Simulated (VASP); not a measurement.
# CsEu3 (Fm-3m) in VASP: single point with LDA

Aim: the single point of CsEu3 with LDA.

Everything below comes from runs of VASP 6.6.1. Logs are shortened: lines on timing, memory, paths and dates and some standing lists are left out, and cuts for length are marked.

## (1) The cell of the first run

The structure is cubic, space group Fm-3m (No. 225). The conventional cell has a = 9.537 Å, b = 9.537 Å, c = 9.537 Å, α = 90.00°, β = 90.00°, γ = 90.00°. Within 5.4 Å of Cs (site symmetry m-3m) lie 14 Eu at 4.13 to 4.77 Å. Within 5.4 Å of Eu (site symmetry -43m) lie 4 Cs at 4.13 Å and 10 Eu at 4.13 to 4.77 Å. Eu (site symmetry m-3m) has 8 Eu at 4.13 Å and 6 Cs at 4.77 Å within 5.4 Å.

## (2) Single point, LDA, collinear spin, ferromagnetic start

The input, INCAR:

```
SYSTEM = CsEu3
  ALGO = Normal
  EDIFF = 1E-6
  ENCUT = 520
  GGA = CA
  ISIF = 2
  ISMEAR = -1
  ISPIN = 2
  LASPH = .TRUE.
  LCHARG = .FALSE.
  LMAXMIX = 6
  LORBIT = 11
  LREAL = .FALSE.
  LWAVE = .FALSE.
  MAGMOM = 0 9.1 9.1 9.1
  NBANDS = 42
  NELM = 150
  PREC = Accurate
  SIGMA = 0.01
```

The input, KPOINTS:

```
k-points
0
G
  2 2 2
  0 0 0
```

The input, POSCAR:

```
CsEu3
1.0
    0.0000000000      4.7685300000      4.7685300000
    4.7685300000      0.0000000000      4.7685300000
    4.7685300000      4.7685300000      0.0000000000
Cs Eu
1 3
Direct
    0.0000000000      0.0000000000      0.0000000000
    0.2500000000      0.2500000000      0.2500000000
    0.7500000000      0.7500000000      0.7500000000
    0.5000000000      0.5000000000      0.5000000000
```

Potentials or basis: VASP PAW PBE potentials, release 64 (Cs_sv, Eu).

The run is started by

```
> cat potpaw_PBE.64/Cs_sv/POTCAR potpaw_PBE.64/Eu/POTCAR > POTCAR
> mpirun -np 1 vasp_std > vasp.out
```

OUTCAR:

```text
SYSTEM = CsEu3
   EDIFF = 1E-6
   ENCUT = 520
   GGA = CA
   ISIF = 2
   ISMEAR = -1
   ISPIN = 2
   LASPH = .TRUE.
   LORBIT = 11
   LREAL = .FALSE.
   NELM = 150
   PREC = Accurate

 ion  position               nearest neighbor table
   1  0.000  0.000  0.000-
   2  0.250  0.250  0.250-
   3  0.750  0.750  0.750-
   4  0.500  0.500  0.500-

  LATTYP: Found a face centered cubic cell.
 ALAT       =     9.5370600000

  Lattice vectors:

 A1 = (   0.0000000000,   4.7685300000,   4.7685300000)
 A2 = (   4.7685300000,   0.0000000000,   4.7685300000)
 A3 = (   4.7685300000,   4.7685300000,   0.0000000000)

Analysis of symmetry for initial positions (statically):
=====================================================================
 Subroutine PRICEL returns:
 Original cell was already a primitive cell.

 Routine SETGRP: Setting up the symmetry group for a
 face centered cubic supercell.

 Subroutine GETGRP returns: Found 48 space group operations
 (whereof 48 operations were pure point group operations)
 out of a pool of 48 trial point group operations.

The static configuration has the point symmetry O_h .

Analysis of symmetry for dynamics (positions and initial velocities):
=====================================================================
 Subroutine PRICEL returns:
 Original cell was already a primitive cell.

 Routine SETGRP: Setting up the symmetry group for a
 face centered cubic supercell.

 Subroutine GETGRP returns: Found 48 space group operations
 (whereof 48 operations were pure point group operations)
 out of a pool of 48 trial point group operations.

The dynamic configuration has the point symmetry O_h .

Analysis of structural, dynamic, and magnetic symmetry:
=====================================================================
 Subroutine PRICEL returns:
 Original cell was already a primitive cell.

 Routine SETGRP: Setting up the symmetry group for a
 face centered cubic supercell.

 Subroutine GETGRP returns: Found 48 space group operations
 (whereof 48 operations were pure point group operations)
 out of a pool of 48 trial point group operations.

The overall configuration has the point symmetry O_h .

 Subroutine INISYM returns: Found 48 space group operations
 (whereof 48 operations are pure point group operations),
 and found     1 'primitive' translations

----------------------------------------------------------------------------------------

                                     Primitive cell

  volume of cell :     216.8620

  direct lattice vectors                    reciprocal lattice vectors
     0.000000000  4.768530000  4.768530000    -0.104854116  0.104854116  0.104854116
     4.768530000  0.000000000  4.768530000     0.104854116 -0.104854116  0.104854116
     4.768530000  4.768530000  0.000000000     0.104854116  0.104854116 -0.104854116

  length of vectors
     6.743719799  6.743719799  6.743719799     0.181612657  0.181612657  0.181612657

  position of ions in fractional coordinates (direct lattice)
     0.000000000  0.000000000  0.000000000
     0.250000000  0.250000000  0.250000000
     0.750000000  0.750000000  0.750000000
     0.500000000  0.500000000  0.500000000

  ion indices of the primitive-cell ions
   primitive index   ion index
                 1           1
                 2           2
                 3           3
                 4           4

----------------------------------------------------------------------------------------

 KPOINTS: k-points

Automatic generation of k-mesh.
 Grid dimensions read from file:
 generate k-points for:    2    2    2

 Generating k-lattice:

  Cartesian coordinates                     Fractional coordinates (reciprocal lattice)
    -0.052427058  0.052427058  0.052427058     0.500000000  0.000000000  0.000000000
     0.052427058 -0.052427058  0.052427058     0.000000000  0.500000000  0.000000000
     0.052427058  0.052427058 -0.052427058     0.000000000  0.000000000  0.500000000

  Length of vectors
     0.090806329  0.090806329  0.090806329

  Shift w.r.t. Gamma in fractional coordinates (k-lattice)
     0.000000000  0.000000000  0.000000000

 Subroutine IBZKPT returns following result:
 ===========================================

 Found      3 irreducible k-points:

 Following reciprocal coordinates:
            Coordinates               Weight
  0.000000  0.000000  0.000000      1.000000
  0.500000  0.000000  0.000000      4.000000
  0.500000  0.500000  0.000000      3.000000
   k-points           NKPTS =      3   k-points in BZ     NKDIM =      3   number of bands    NBANDS=     42
   number of dos      NEDOS =    301   number of ions     NIONS =      4
   total plane-waves  NPLWV = 125000
   dimension x,y,z NGX =    50 NGY =   50 NGZ =   50
   dimension x,y,z NGXF=   100 NGYF=  100 NGZF=  100
   ions per type =               1   3
   NGX,Y,Z   is equivalent  to a cutoff of  12.33, 12.33, 12.33 a.u.
   NGXF,Y,Z  is equivalent  to a cutoff of  24.65, 24.65, 24.65 a.u.
 SYSTEM =  CsEu3
   PREC   = accura    normal or accurate (medium, high low for compatibility)
   ISTART =      0    job   : 0-new  1-cont  2-samecut
   ICHARG =      2    charge: 1-file 2-atom 10-const
   ISPIN  =      2    spin polarized calculation?
   LNONCOLLINEAR =      F non collinear calculations
   LSORBIT =      F    spin-orbit coupling
   LASPH  =      T    aspherical Exc in radial PAW
   ENCUT  =  520.0 eV  38.22 Ry    6.18 a.u.  12.54 12.54 12.54*2*pi/ulx,y,z
   NELM   =    150;   NELMIN=  2; NELMDL= -5     # of ELM steps
   EDIFF  = 0.1E-05   stopping-criterion for ELM
   LREAL  =      F    real-space projection
   EDIFFG = 0.1E-04   stopping-criterion for IOM
   NSW    =      0    number of steps for IOM
   IBRION =     -1    ionic relax: 0-MD 1-quasi-New 2-CG
   NFREE  =      0    steps in history (QN), initial steepest desc. (CG)
   ISIF   =      2    stress and relaxation
   ISYM   =      2    0-nonsym 1-usesym 2-fastsym
   POTIM  = 0.5000    time-step for ionic-motion
   TEBEG  =    0.0;   TEEND  =   0.0 temperature during run
   PSTRESS=    0.0 pullay stress
   NELECT =      60.0000    total number of electrons
   NUPDOWN=      -1.0000    fix difference up-down
   EMIN   =  10.00;   EMAX   =-10.00  energy-range for DOS
   EFERMI =   0.00;   METHOD = LEGACY
   ISMEAR =    -1;   SIGMA  =   0.01  broadening in eV -4-tet -1-fermi 0-gaus
   EFERMI_NEDOS =   21; number of points for ismear=-14 and -15
   IALGO  =     38    algorithm
   IMIX   =      4    mixing-type and parameters
     AMIX     =   0.40;   BMIX     =  1.00
     AMIX_MAG =   1.60;   BMIX_MAG =  1.00
  volume/ion in A,a.u.               =      54.22       365.86
  Fermi-wavevector in a.u.,A,eV,Ry     =   1.066753  2.015872 15.482926  1.137963
  Thomas-Fermi vector in A             =   2.202348
   LORBIT       =     11    0 simple, 1 ext, 2 COOP (PROOUT), +10 PAW based schemes
   GGA     = CA    functional components
   LHFCALC =     F    Hartree Fock is set to
   AEXX    =    0.0000 exact exchange contribution
   IVDW    =     0    specifies the selected vdW correction
   LEPSILON=     F    determine dielectric tensor
   LRPA    =     F    only Hartree local field effects (RPA)
 spin polarized calculation
  energy-cutoff  :      520.00
  volume of cell :      216.86
 maximum number of plane-waves:      5874
   NGX = 25   NGY = 25   NGZ = 25

 number of electron      59.9999987 magnetization      22.2500486

 Free energy of the ion-electron system (eV)
  ---------------------------------------------------
  ext. energy  EPLUGINS =         0.00000000
  ---------------------------------------------------
  free energy    TOTEN  =       -33.62259250 eV

  energy without entropy =      -33.61637290  energy(sigma->0) =      -33.61948270

 E-fermi :   1.4481     XC(G=0):  -8.0859

 val. band max:        1.4360666578   @ k =   0.5000   0.0000   0.0000
 cond. band min:       1.5393418676   @ k =   0.0000   0.0000   0.0000
 fundamental gap:      0.1032752099
 Fermi energy:         1.4480783465

 spin component 1

 k-point     1 :       0.0000    0.0000    0.0000
  band No.  band energies     occupation
      1     -40.2482      1.00000
      2     -40.2455      1.00000
      3     -40.1921      1.00000
      4     -21.2953      1.00000
      5     -19.2317      1.00000
      6     -19.2317      1.00000
[... 34 lines left out ...]
     41       1.5393      0.00011
     42       1.5393      0.00011

 k-point     2 :       0.5000    0.0000    0.0000
  band No.  band energies     occupation
      1     -40.2466      1.00000
      2     -40.2464      1.00000
      3     -40.1928      1.00000
      4     -21.2970      1.00000
      5     -19.2488      1.00000
      6     -19.2488      1.00000
[... 34 lines left out ...]
     41       1.4360      0.76944
     42       1.4361      0.76873

 k-point     3 :       0.5000    0.5000    0.0000
  band No.  band energies     occupation
      1     -40.2467      1.00000
      2     -40.2461      1.00000
      3     -40.1930      1.00000
      4     -21.2974      1.00000
      5     -19.2684      1.00000
      6     -19.2684      1.00000
[... 34 lines left out ...]
     41       1.0177      1.00000
     42       1.9173      0.00000
 Fermi energy:         1.4480783465

 spin component 2

 k-point     1 :       0.0000    0.0000    0.0000
  band No.  band energies     occupation
      1     -37.3670      1.00000
      2     -37.3627      1.00000
      3     -37.3159      1.00000
      4     -21.2825      1.00000
      5     -17.0706      1.00000
      6     -17.0706      1.00000
[... 34 lines left out ...]
     41       5.3381      0.00000
     42       5.3410      0.00000

 k-point     2 :       0.5000    0.0000    0.0000
  band No.  band energies     occupation
      1     -37.3645      1.00000
      2     -37.3640      1.00000
      3     -37.3173      1.00000
      4     -21.2832      1.00000
      5     -17.0935      1.00000
      6     -17.0935      1.00000
[... 34 lines left out ...]
     41       5.3335      0.00000
     42       5.3563      0.00000

 k-point     3 :       0.5000    0.5000    0.0000
  band No.  band energies     occupation
      1     -37.3644      1.00000
      2     -37.3636      1.00000
      3     -37.3177      1.00000
      4     -21.2834      1.00000
      5     -17.1202      1.00000
      6     -17.1202      1.00000
[... 34 lines left out ...]
     41       5.3852      0.00000
     42       5.4001      0.00000

------------------------ aborting loop because EDIFF is reached ----------------------------------------

  FORCE on cell =-STRESS in cart. coord.  units (eV):
  Direction    XX          YY          ZZ          XY          YZ          ZX
  --------------------------------------------------------------------------------------
  -------------------------------------------------------------------------------------
  Total       -2.8128012     -2.8128012     -2.8128012     -0.0000000      0.0000000     -0.0000000
  in kB      -20.7809822    -20.7809822    -20.7809822     -0.0000000      0.0000000     -0.0000000
  external PRESSURE =     -20.7809822 kB  Pullay stress =       0.0000000 kB

 VOLUME and BASIS-vectors are now :
 -----------------------------------------------------------------------------
  energy-cutoff  :      520.00
  volume of cell :      216.86
      direct lattice vectors                 reciprocal lattice vectors
     0.000000000  4.768530000  4.768530000    -0.104854116  0.104854116  0.104854116
     4.768530000  0.000000000  4.768530000     0.104854116 -0.104854116  0.104854116
     4.768530000  4.768530000  0.000000000     0.104854116  0.104854116 -0.104854116

 POSITION                                       TOTAL-FORCE (eV/Angst)
 -----------------------------------------------------------------------------------
      0.00000      0.00000      0.00000         0.000000     -0.000000      0.000000
      2.38427      2.38427      2.38427        -0.000000     -0.000000     -0.000000
      7.15280      7.15280      7.15280         0.000000      0.000000      0.000000
      4.76853      4.76853      4.76853         0.000000     -0.000000      0.000000
 -----------------------------------------------------------------------------------
    total drift:                               -0.000000      0.000000     -0.000000

  FREE ENERGIE OF THE ION-ELECTRON SYSTEM (eV)
  ---------------------------------------------------
  free  energy   TOTEN  =       -33.6225925019 eV

  energy  without entropy=      -33.6163728993  energy(sigma->0) =      -33.61948270

 total charge

# of ion       s       p       d       f       tot
--------------------------------------------------
    1        1.916   4.588   0.071   0.000   6.575
    2        2.080   5.656   0.212   6.741  14.689
    3        2.080   5.656   0.212   6.741  14.689
    4        2.079   5.667   0.206   6.723  14.675
--------------------------------------------------
tot          8.156  21.566   0.702  20.204  50.628

 magnetization (x)

# of ion       s       p       d       f       tot
--------------------------------------------------
    1       -0.003  -0.004   0.020   0.000   0.014
    2        0.005  -0.081   0.109   6.740   6.772
    3        0.005  -0.081   0.109   6.740   6.772
    4        0.007  -0.070   0.093   6.722   6.751
--------------------------------------------------
tot          0.013  -0.237   0.331  20.203  20.310
```

Run time: 9.2 min. Hardware: 1 thread of Intel Xeon 6975P-C (Granite Rapids), shared host; peak memory 0.33 GiB.

What came out:

| Property | Result |
| --- | --- |
| Free energy | -33.6226 eV |
| Pressure | -2.1 GPa |
| Net moment | 22.25 μB per cell |
| Site moments | Cs +0.01; Eu +6.77, +6.75 μB |
| Valence electrons inside the program's atomic spheres | Cs 6.58; Eu 14.69, 14.68 |

Caveat: the k points lie up to 0.57 Å⁻¹ apart; the bands computed are all filled at some k points, so no gap is given; the PAW data sets were made with another functional, which shifts forces and pressure a little; spin-orbit coupling is left out, which moves the levels of the heavy elements; without U or exact exchange the f levels are misplaced, which can close gaps and shift moments and volumes. The state reached can hang on the start; a lower one may exist.

Follow-up:

The output of the VASP run above holds a warning:

```
Your highest band is occupied at some k-points! Unless you are
performing a calculation for an insulator or semiconductor, without
unoccupied bands, you have included TOO FEW BANDS!! Please increase
the parameter NBANDS in file INCAR to ensure that the highest band
is unoccupied at all k-points. It is always recommended to include
a few unoccupied bands to accelerate the convergence of
molecular-dynamics runs (even for insulators or semiconductors),
since the presence of unoccupied bands improves wavefunction
prediction and helps to suppress 'band-crossings'.
```

With 42 bands the highest one wasn't always empty. A run without an empty band can't tell whether further states should be occupied, and if they should, its results are off.

The run was repeated with this line in the INCAR, all else as before:

```
NBANDS = 59
```

The warning no longer appears.

|  | first run | second run |
| --- | --- | --- |
| energy per atom, σ → 0 (eV) | -8.4049 | -8.4048 |
| pressure (GPa) | -2.08 | -2.08 |
| size of the cell's net moment (μB) | 22.25 | 22.25 |

Here the values hardly move, which could only be known by checking.

Both runs used VASP 6.6.1, the later one in a build with local bug fixes. The second took 149 s on one core of an Intel Xeon 6975P-C, on a shared host.
